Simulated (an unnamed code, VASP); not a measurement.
**HfO2: VASP beside the unnamed code**

Wanted: the spread between two codes on one cell, functional and k mesh. The cell is taken from a series of runs on this material, whose earlier steps may have relaxed, scaled, displaced or heated it; both programs get it as it stands.

Method: plane waves, with VASP 6.6.1 beside it; PBE, in the unnamed code.

## (1) Set-up

The cell holds 3 atoms: 1 Hf and 2 O. Cell: a = 3.212 Å, b = 3.212 Å, c = 28.700 Å, α = 90.0°, β = 90.0°, γ = 120.0°. Vacuum lies along c.

## (2) VASP: zone-centre phonons, PBE, pair 1

Second derivatives magnify differences that forces hide, and they need a tight electronic threshold.

Lines of VASP's logs that name or quote its potential files are left out.

INCAR

```
SYSTEM = HfO2
PREC = Accurate
ENCUT = 600
EDIFF = 1E-08
NELM = 120
ISMEAR = 0
SIGMA = 0.01
LREAL = .FALSE.
ALGO = Normal
GGA = PE
NBANDS = 17
LASPH = .TRUE.
LORBIT = 11
LWAVE = .FALSE.
LCHARG = .FALSE.
ISIF = 2
LDIPOL = .TRUE.
IDIPOL = 3
DIPOL = 0.5 0.5 0.348
LVHAR = .TRUE.
IBRION = 8
GGA_COMPAT = .FALSE.
EFERMI = MIDGAP
NELMDL = -8
KPAR = 2
```

POSCAR

```
HfO2
1.0
    3.2116894412      0.0000000000      0.0000000000
   -1.6058447206      2.7814046451      0.0000000000
    0.0000000000      0.0000000000     28.7000000000
Hf O
1 2
Direct
    0.3333333333      0.6666666667      0.3484320557
    0.6666666666      0.3333333334      0.3886225855
    0.6666666666      0.3333333334      0.3082415259
```

KPOINTS

```
Automatic mesh
0
Gamma
12 12 1
0 0 0
```

Potentials, in the order of the species: Hf_pv and O (PBE family, release 64).

Run with:

```console
$ mpirun -np 2 vasp_std
```

Numbers of over 12 decimals in the logs are rounded to 6 here.

Output:

```text
[banner, memory and clock lines left out]
running    2 mpi-ranks, on    1 nodes
 distrk:  each k-point on    1 cores,    2 groups
 distr:  one band on    1 cores,    1 groups

 POSCAR found type information on POSCAR HfO
 POSCAR found :  2 types and       3 ions
 LDA part: xc-table for (Slater+PW92), standard interpolation
 POSCAR, INCAR and KPOINTS ok, starting setup
 FFT: planning ... GRIDC
 FFT: planning ... GRID_SOFT
 FFT: planning ... GRID
 WAVECAR not read
 entering main loop
       N       E                     dE             d eps       ncg     rms          rms(c)
DAV:   1     0.148377851837E+03    0.14838E+03   -0.10722E+04   798   0.106E+03
DAV:   2    -0.119118734181E+02   -0.16029E+03   -0.15418E+03   906   0.222E+02
DAV:   3    -0.335460411577E+02   -0.21634E+02   -0.21563E+02   769   0.847E+01
DAV:   4    -0.339403795780E+02   -0.39434E+00   -0.39300E+00   995   0.125E+01
DAV:   5    -0.339440433272E+02   -0.36637E-02   -0.36600E-02   865   0.119E+00
DAV:   6    -0.339441190753E+02   -0.75748E-04   -0.75727E-04   960   0.167E-01
DAV:   7    -0.339441215084E+02   -0.24331E-05   -0.24323E-05   907   0.269E-02
DAV:   8    -0.339441216111E+02   -0.10273E-06   -0.10271E-06   962   0.530E-03    0.432E+01
DAV:   9    -0.283305206343E+02    0.56136E+01   -0.27715E+01   719   0.351E+01    0.420E+01
DAV:  10    -0.281012352828E+02    0.22929E+00   -0.16074E+00   802   0.881E+00    0.331E+01
DAV:  11    -0.280560739183E+02    0.45161E-01   -0.69962E-01   823   0.731E+00    0.137E+01
DAV:  12    -0.280108394958E+02    0.45234E-01   -0.91197E-02   747   0.246E+00    0.829E-01
DAV:  13    -0.280110661299E+02   -0.22663E-03   -0.60386E-03   907   0.531E-01    0.766E-01
DAV:  14    -0.280109557682E+02    0.11036E-03   -0.33784E-04   876   0.121E-01    0.385E-01
[...]
DAV:  23    -0.280111786944E+02   -0.61621E-05   -0.24063E-07   813   0.114E-03    0.690E-04
DAV:  24    -0.280111800243E+02   -0.13299E-05   -0.21139E-08   762   0.371E-04    0.832E-05
DAV:  25    -0.280111813354E+02   -0.13111E-05   -0.34684E-08   766   0.420E-04    0.339E-04
DAV:  26    -0.280111815274E+02   -0.19193E-06   -0.80661E-10   707   0.122E-04    0.126E-04
DAV:  27    -0.280111817525E+02   -0.22510E-06   -0.28995E-09   678   0.150E-04    0.107E-04
DAV:  28    -0.280111817864E+02   -0.33953E-07    0.27289E-10   625   0.625E-05    0.196E-05
DAV:  29    -0.280111817979E+02   -0.11475E-07    0.44066E-10   476   0.339E-05    0.123E-05
DAV:  30    -0.280111818051E+02   -0.72052E-08    0.48382E-10   467   0.251E-05
   1 F= -.28011182E+02 E0= -.28011182E+02  d E =0.000000E+00
 Linear response reoptimize wavefunctions to high precision
DAV:   1    -0.280111818082E+02   -0.31173E-08    0.49194E-10   614   0.207E-05
DAV:   2    -0.280111818082E+02    0.61846E-10    0.48680E-10   413   0.305E-06
 Linear response DOF=           4
 Linear response progress:
  Degree of freedom:   1/  4
       N       E                     dE             d eps       ncg     rms          rms(c)
RMM:   1    -0.219180123671E+00   -0.21918E+00    0.27101E+00  2921   0.103E+01
RMM:   2    -0.214066885938E+00    0.51132E-02   -0.26705E-02  3885   0.118E+00    0.945E-01
RMM:   3    -0.213537195047E+00    0.52969E-03   -0.82737E-04  4726   0.179E-01    0.532E-01
RMM:   4    -0.212772122995E+00    0.76507E-03   -0.14864E-04  5289   0.962E-02    0.186E-01
RMM:   5    -0.212518721807E+00    0.25340E-03   -0.30224E-04  5295   0.349E-02    0.239E-02
RMM:   6    -0.212517049693E+00    0.16721E-05   -0.63969E-05  5295   0.117E-02    0.217E-02
RMM:   7    -0.212513107516E+00    0.39422E-05   -0.49761E-05  5921   0.313E-03    0.195E-02
RMM:   8    -0.212497430013E+00    0.15678E-04    0.63504E-06  5167   0.220E-03    0.491E-03
RMM:   9    -0.212498619918E+00   -0.11899E-05   -0.58342E-06  5567   0.720E-04    0.280E-03
RMM:  10    -0.212497974323E+00    0.64559E-06   -0.94390E-07  6005   0.269E-04    0.156E-03
RMM:  11    -0.212497651995E+00    0.32233E-06    0.67923E-08  5548   0.127E-04    0.234E-04
RMM:  12    -0.212497779447E+00   -0.12745E-06   -0.12641E-07  5623   0.626E-05    0.680E-05
RMM:  13    -0.212497788243E+00   -0.87960E-08   -0.20599E-08  6024   0.280E-05    0.256E-05
 first order change of Fermi-energy  -0.67340E-04
 force on displaced ion       1 direction 1 :  -9.653   0.001   0.000
 Linear response progress:
  Degree of freedom:   2/  4
       N       E                     dE             d eps       ncg     rms          rms(c)
RMM:   1    -0.297132101989E+00   -0.29713E+00    0.21124E+00   901   0.907E+00
RMM:   2    -0.296813759898E+00    0.31834E-03   -0.33595E-02  1012   0.123E+00    0.455E-01
RMM:   3    -0.288849975934E+00    0.79638E-02   -0.22802E-02  1119   0.732E-01    0.539E-01
RMM:   4    -0.284715654999E+00    0.41343E-02   -0.42300E-03  1076   0.384E-01    0.277E-01
RMM:   5    -0.283436019413E+00    0.12796E-02   -0.18474E-03  1224   0.229E-01    0.211E-01
RMM:   6    -0.283425761584E+00    0.10258E-04   -0.38163E-03  1295   0.308E-01    0.239E-02
RMM:   7    -0.283442525745E+00   -0.16764E-04   -0.99622E-05  1255   0.596E-02    0.226E-02
RMM:   8    -0.283634680504E+00   -0.19215E-03   -0.26896E-05  1196   0.277E-02    0.135E-02
RMM:   9    -0.283763680833E+00   -0.12900E-03   -0.25405E-05  1195   0.181E-02    0.715E-03
RMM:  10    -0.283787129767E+00   -0.23449E-04   -0.46226E-06  1317   0.754E-03    0.292E-03
RMM:  11    -0.283895136412E+00   -0.10801E-03   -0.17482E-05  1205   0.111E-02    0.902E-04
RMM:  12    -0.283900909042E+00   -0.57726E-05   -0.26674E-06  1213   0.431E-03    0.162E-03
RMM:  13    -0.283902879937E+00   -0.19709E-05   -0.45712E-06  1222   0.279E-03    0.367E-04
RMM:  14    -0.283897833607E+00    0.50463E-05   -0.11882E-06  1289   0.108E-03    0.343E-04
[...]
RMM:  20    -0.283877813900E+00    0.42820E-06    0.27448E-08  1250   0.867E-05    0.353E-06
RMM:  21    -0.283877750973E+00    0.62927E-07    0.77304E-08  1232   0.287E-05    0.751E-06
RMM:  22    -0.283877783862E+00   -0.32889E-07    0.51251E-08  1193   0.189E-05    0.156E-06
RMM:  23    -0.283877836655E+00   -0.52793E-07    0.27798E-08  1179   0.621E-06    0.212E-06
RMM:  24    -0.283877955128E+00   -0.11847E-06    0.17291E-09  1146   0.692E-06    0.169E-06
RMM:  25    -0.283877980029E+00   -0.24901E-07    0.11494E-08  1139   0.327E-06    0.136E-06
RMM:  26    -0.283878002381E+00   -0.22352E-07    0.27182E-09  1068   0.320E-06    0.519E-07
RMM:  27    -0.283878003788E+00   -0.14071E-08    0.67280E-09   862   0.232E-06    0.228E-07
 first order change of Fermi-energy   0.83694E-01
 force on displaced ion       1 direction 3 :   0.000  -0.000 -29.769
 Linear response progress:
  Degree of freedom:   3/  4
       N       E                     dE             d eps       ncg     rms          rms(c)
RMM:   1    -0.361489997405E+00   -0.36149E+00    0.30319E-01  5750   0.379E+00
RMM:   2    -0.357877634608E+00    0.36124E-02   -0.82530E-03  3800   0.612E-01    0.539E-01
RMM:   3    -0.359107464396E+00   -0.12298E-02   -0.74400E-04  3898   0.176E-01    0.326E-01
RMM:   4    -0.361361907127E+00   -0.22544E-02   -0.68535E-04  3716   0.180E-01    0.294E-02
RMM:   5    -0.361022958468E+00    0.33895E-03   -0.42420E-05  4142   0.363E-02    0.202E-02
RMM:   6    -0.360918814056E+00    0.10414E-03   -0.36715E-06  4347   0.124E-02    0.103E-02
RMM:   7    -0.360924168825E+00   -0.53548E-05   -0.14140E-07  4448   0.346E-03    0.563E-03
RMM:   8    -0.360923091218E+00    0.10776E-05    0.69493E-07  4741   0.105E-03    0.371E-03
RMM:   9    -0.360926112947E+00   -0.30217E-05    0.76888E-07  4594   0.643E-04    0.173E-03
RMM:  10    -0.360928389157E+00   -0.22762E-05    0.44101E-07  4512   0.573E-04    0.146E-04
RMM:  11    -0.360927266793E+00    0.11224E-05    0.36487E-07  4393   0.129E-04    0.575E-05
RMM:  12    -0.360927404898E+00   -0.13810E-06   -0.69281E-08  5008   0.407E-05    0.232E-05
RMM:  13    -0.360927506149E+00   -0.10125E-06    0.17762E-08  4763   0.144E-05    0.240E-05
RMM:  14    -0.360927495928E+00    0.10220E-07   -0.12202E-08  4628   0.739E-06    0.960E-06
RMM:  15    -0.360927511310E+00   -0.15382E-07   -0.38977E-09  4329   0.502E-06    0.331E-06
RMM:  16    -0.360927502053E+00    0.92565E-08   -0.36073E-09  3930   0.352E-06    0.124E-06
 first order change of Fermi-energy  -0.80094E-04
 force on displaced ion       2 direction 1 :  -0.356   0.004   0.002
 Linear response progress:
  Degree of freedom:   4/  4
       N       E                     dE             d eps       ncg     rms          rms(c)
RMM:   1    -0.412441735275E+00   -0.41244E+00    0.22322E-01  1551   0.394E+00
RMM:   2    -0.388306081103E+00    0.24136E-01   -0.12158E-02  1045   0.746E-01    0.630E-01
RMM:   3    -0.388755115972E+00   -0.44903E-03   -0.66950E-03   972   0.442E-01    0.419E-01
RMM:   4    -0.388744051939E+00    0.11064E-04   -0.29590E-03   977   0.300E-01    0.260E-01
RMM:   5    -0.389312587615E+00   -0.56854E-03   -0.52909E-04  1014   0.133E-01    0.367E-02
RMM:   6    -0.389207979102E+00    0.10461E-03   -0.24229E-05  1037   0.287E-02    0.309E-02
RMM:   7    -0.389226064711E+00   -0.18086E-04   -0.46135E-06  1088   0.139E-02    0.960E-03
RMM:   8    -0.389239162428E+00   -0.13098E-04   -0.46828E-07  1108   0.370E-03    0.371E-03
RMM:   9    -0.389251099351E+00   -0.11937E-04   -0.43062E-07  1084   0.243E-03    0.172E-03
RMM:  10    -0.389267665195E+00   -0.16566E-04   -0.61029E-07  1175   0.226E-03    0.760E-04
RMM:  11    -0.389277805712E+00   -0.10141E-04   -0.35284E-07  1178   0.158E-03    0.805E-04
RMM:  12    -0.389279356776E+00   -0.15511E-05   -0.58707E-07  1214   0.149E-03    0.408E-04
RMM:  13    -0.389277250010E+00    0.21068E-05   -0.11844E-07  1223   0.701E-04    0.375E-04
RMM:  14    -0.389274024263E+00    0.32257E-05    0.16375E-07  1222   0.397E-04    0.626E-05
RMM:  15    -0.389272802759E+00    0.12215E-05    0.59736E-08  1215   0.151E-04    0.322E-05
RMM:  16    -0.389271024437E+00    0.17783E-05    0.94767E-08  1206   0.160E-04    0.495E-05
RMM:  17    -0.389270520583E+00    0.50385E-06    0.20773E-08  1183   0.662E-05    0.187E-05
RMM:  18    -0.389270108846E+00    0.41174E-06    0.27818E-08  1141   0.621E-05    0.653E-06
RMM:  19    -0.389270033404E+00    0.75442E-07    0.17422E-08  1111   0.433E-05    0.374E-06
RMM:  20    -0.389270043598E+00   -0.10195E-07    0.94244E-09  1084   0.237E-05    0.227E-06
RMM:  21    -0.389270097081E+00   -0.53483E-07    0.12401E-08  1049   0.155E-05    0.909E-07
RMM:  22    -0.389270135979E+00   -0.38897E-07    0.10991E-08  1030   0.752E-06    0.507E-07
RMM:  23    -0.389270159466E+00   -0.23488E-07    0.73125E-09   975   0.486E-06    0.149E-07
RMM:  24    -0.389270165808E+00   -0.63422E-08    0.30872E-09   896   0.332E-06    0.153E-07
 first order change of Fermi-energy  -0.20801E+01
 force on displaced ion       2 direction 3 :  -0.000   0.000 -18.060
 Linear response finished
```

From OUTCAR (step 2):

```text
ion  position               nearest neighbor table
   1  0.333  0.667  0.348-   2 2.18   3 2.18   2 2.18   3 2.18   2 2.18   3 2.18
   2  0.667  0.333  0.389-   1 2.18   1 2.18   1 2.18
   3  0.667  0.333  0.308-   1 2.18   1 2.18   1 2.18

  LATTYP: Found a hexagonal cell.
 ALAT       =     3.2116894412
 C/A-ratio  =     8.9361068451

 Subroutine GETGRP returns: Found 12 space group operations
 (whereof  6 operations were pure point group operations)

The static configuration has the point symmetry C_3v.
 The point group associated with its full space group is D_3h.

 Found     19 irreducible k-points:

   k-points           NKPTS =     19   k-points in BZ     NKDIM =     19   number of bands    NBANDS=     17

   dimension x,y,z NGX =    28 NGY =   28 NGZ =  240
   dimension x,y,z NGXF=    56 NGYF=   56 NGZF=  480

   ENCUT  =  600.0 eV  44.10 Ry    6.64 a.u.   6.41  6.41 57.32*2*pi/ulx,y,z

   NELECT =      22.0000    total number of electrons

 k-points in reciprocal lattice and weights: Automatic mesh
   0.00000000  0.00000000  0.00000000       0.007
   0.08333333  0.00000000  0.00000000       0.042
   0.16666667  0.00000000  0.00000000       0.042
   0.25000000 -0.00000000  0.00000000       0.042
   0.33333333  0.00000000  0.00000000       0.042
   0.41666667 -0.00000000  0.00000000       0.042
   0.50000000 -0.00000000  0.00000000       0.021
   0.08333333  0.08333333  0.00000000       0.042
   0.16666667  0.08333333  0.00000000       0.083
[...]
0.33333333  0.25000000  0.00000000       0.083
   0.33333333  0.33333333  0.00000000       0.014

 dipolmoment           0.000000      0.000000     -0.000000 electrons x Angstroem

 average (electrostatic) potential at core
       1 -48.4185       2 -80.1993       3 -80.1993

  Total       -4.2024087     -4.2024087     -0.4080502      0.0000000      0.0000000      0.0000000
  in kB      -26.2620878    -26.2620878     -2.5500258      0.0000000      0.0000000      0.0000000
  external PRESSURE =     -18.3580671 kB  Pullay stress =       0.0000000 kB

  energy-cutoff  :      600.00
  volume of cell :      256.38
      direct lattice vectors                 reciprocal lattice vectors
     3.211689441  0.000000000  0.000000000     0.311362608  0.179765285  0.000000000
    -1.605844721  2.781404645  0.000000000     0.000000000  0.359530571  0.000000000
     0.000000000  0.000000000 28.700000000     0.000000000  0.000000000  0.034843206

 POSITION                                       TOTAL-FORCE (eV/Angst)
 -----------------------------------------------------------------------------------
     -0.00000      1.85427     10.00000         0.000000     -0.000000      0.000000
      1.60584      0.92713     11.15347        -0.000000     -0.000000     -0.141300
      1.60584      0.92713      8.84653        -0.000000      0.000000      0.141300
 -----------------------------------------------------------------------------------
    total drift:                                0.000000     -0.000000     -0.000083

 Eigenvectors and eigenvalues of the dynamical matrix
 ----------------------------------------------------

   1 f  =   20.249734 THz   127.232830 2PiTHz  675.458417 cm-1    83.746133 meV
             X         Y         Z           dx          dy          dz
     -0.000000  1.854270 10.000000    -0.000000   -0.000000   -0.000000
      1.605845  0.927135 11.153468     0.000000    0.000000   -0.707107
      1.605845  0.927135  8.846532     0.000000    0.000000    0.707107

   2 f  =   13.573357 THz    85.283919 2PiTHz  452.758462 cm-1    56.134870 meV
             X         Y         Z           dx          dy          dz
     -0.000000  1.854270 10.000000    -0.000000   -0.000000    0.478249
      1.605845  0.927135 11.153468     0.000000    0.000000   -0.620998
      1.605845  0.927135  8.846532     0.000000    0.000000   -0.620998

   3 f  =    9.318595 THz    58.550460 2PiTHz  310.834873 cm-1    38.538595 meV
             X         Y         Z           dx          dy          dz
     -0.000000  1.854270 10.000000    -0.390134    0.000002    0.000000
      1.605845  0.927135 11.153468     0.651074   -0.000004    0.000000
      1.605845  0.927135  8.846532     0.651074   -0.000004    0.000000

   4 f  =    9.318595 THz    58.550460 2PiTHz  310.834873 cm-1    38.538595 meV
             X         Y         Z           dx          dy          dz
     -0.000000  1.854270 10.000000     0.000002    0.390134    0.000000
      1.605845  0.927135 11.153468    -0.000004   -0.651074   -0.000000
      1.605845  0.927135  8.846532    -0.000004   -0.651074   -0.000000

   5 f/i=    0.002310 THz     0.014512 2PiTHz    0.077041 cm-1     0.009552 meV
             X         Y         Z           dx          dy          dz
     -0.000000  1.854270 10.000000     0.322276   -0.862516    0.000000
      1.605845  0.927135 11.153468     0.096556   -0.258416    0.000000
      1.605845  0.927135  8.846532     0.096556   -0.258416    0.000000

   6 f/i=    0.002310 THz     0.014512 2PiTHz    0.077041 cm-1     0.009552 meV
             X         Y         Z           dx          dy          dz
     -0.000000  1.854270 10.000000    -0.862516   -0.322276    0.000000
      1.605845  0.927135 11.153468    -0.258416   -0.096556    0.000000
      1.605845  0.927135  8.846532    -0.258416   -0.096556    0.000000

   7 f/i=    1.336254 THz     8.395930 2PiTHz   44.572629 cm-1     5.526299 meV
             X         Y         Z           dx          dy          dz
     -0.000000  1.854270 10.000000    -0.000000    0.000000    0.878224
      1.605845  0.927135 11.153468    -0.000000    0.000000    0.338173
      1.605845  0.927135  8.846532    -0.000000    0.000000    0.338173

   8 f/i=    7.921935 THz    49.774986 2PiTHz  264.247312 cm-1    32.762476 meV
             X         Y         Z           dx          dy          dz
     -0.000000  1.854270 10.000000     0.000000   -0.000000   -0.000000
      1.605845  0.927135 11.153468     0.000004    0.707107   -0.000000
      1.605845  0.927135  8.846532    -0.000004   -0.707107   -0.000000

   9 f/i=    7.921935 THz    49.774986 2PiTHz  264.247312 cm-1    32.762476 meV
             X         Y         Z           dx          dy          dz
     -0.000000  1.854270 10.000000    -0.000000   -0.000000    0.000000
      1.605845  0.927135 11.153468     0.707107   -0.000004   -0.000000
      1.605845  0.927135  8.846532    -0.707107    0.000004    0.000000

 ELASTIC MODULI CONTR FROM IONIC RELAXATION (kBar)
 Direction    XX          YY          ZZ          XY          YZ          ZX
 --------------------------------------------------------------------------------
 XX         -12.4278     -4.4863    -61.9923     -0.0000      0.0000     -0.0000
 YY          -4.4863    -12.4278    -61.9923      0.0000     -0.0000      0.0000
 ZZ         -61.9923    -61.9923   -454.4200     -0.0000     -0.0000      0.0000
 XY          -0.0000      0.0000     -0.0000     -3.9708     -0.0000      0.0000
 YZ           0.0000     -0.0000     -0.0000     -0.0000      0.0000     -0.0000
 ZX          -0.0000      0.0000      0.0000      0.0000      0.0000     -0.0000
 --------------------------------------------------------------------------------

 vacuum level on the upper side and lower side of the slab         1.596         1.596
```

The gap is read on the k-mesh alone, so it is an upper bound where the band edges lie off the mesh. Energies printed during the response cycles are not total energies of the cell. Harder data sets than Hf_pv exist (the GW ones), and pressures, volumes and forces can shift noticeably with them.

## Going back: the dipole correction in a response run

The input of VASP's phonon run in step 2 combines linear response (IBRION = 8) with the dipole correction (LDIPOL). VASP doesn't warn of that, but in this version the combination can spoil the modes that move atoms along the normal. The modes show it: a free slab can be moved in any direction at no cost, so three of them must be zero, yet only two lie within 10 cm⁻¹ of zero.

The rerun leaves the dipole correction out. Changes to INCAR:

```diff
-LDIPOL = .TRUE.
-IDIPOL = 3
-DIPOL = 0.5 0.5 0.348
-LVHAR = .TRUE.
-KPAR = 2
+KPAR = 4
```

KPAR shares the k points among the ranks. Before and after:

| run | LDIPOL |
| --- | --- |
| first run | on |
| rerun | off |
| finite displacements | on |

The modes in cm⁻¹, with imaginary ones negative and each column sorted, so that a row need not be the same vibration throughout:

| no. | first run | rerun | finite displacements |
| --- | --- | --- | --- |
| 1 | -264.2 | -264.2 | -264.4 |
| 2 | -264.2 | -264.2 | -264.4 |
| 3 | -44.6 | -0.1 | 0.0 |
| 4 | -0.1 | -0.1 | 0.0 |
| 5 | -0.1 | -0.1 | 0.0 |
| 6 | 310.8 | 310.8 | 311.0 |
| 7 | 310.8 | 310.8 | 311.0 |
| 8 | 452.8 | 491.5 | 497.2 |
| 9 | 675.5 | 674.9 | 675.2 |

Finite displacements (IBRION = 6) are an independent check, and do work with the dipole correction. Row by row, the rerun and that check differ by at most 5.8 cm⁻¹. Differences are taken before rounding. The first run was on 2 MPI ranks of Intel Xeon 6975P-C (Granite Rapids), shared host. The new runs used another build of VASP 6.6.1, on 4 MPI ranks of AMD EPYC (Zen 3) in a virtual machine, shared host.

Row by row, the first run and the rerun differ most at no. 3 (-44.6 against -0.1 cm⁻¹) and no. 8 (452.8 against 491.5 cm⁻¹). These values supersede the first ones. Other numbers and conclusions above still rest on the first settings, and may be off too.

(Continued in part 2 of 2.)

[Lines on the potential files, build, host, timing and source positions are cut from VASP's logs without a mark.]

[Logs are printed without paths, hosts, clocks, repeated set-up lines and the standing remarks that a program may print on its own settings, such as how far it seeks lower states.]

[Hosts, paths, dates, database ids (printed as entryN), source tags and the programs' standing remarks are cut or masked in the printed files.]

[VASP runs that did not converge can be left out without a line of their own.]
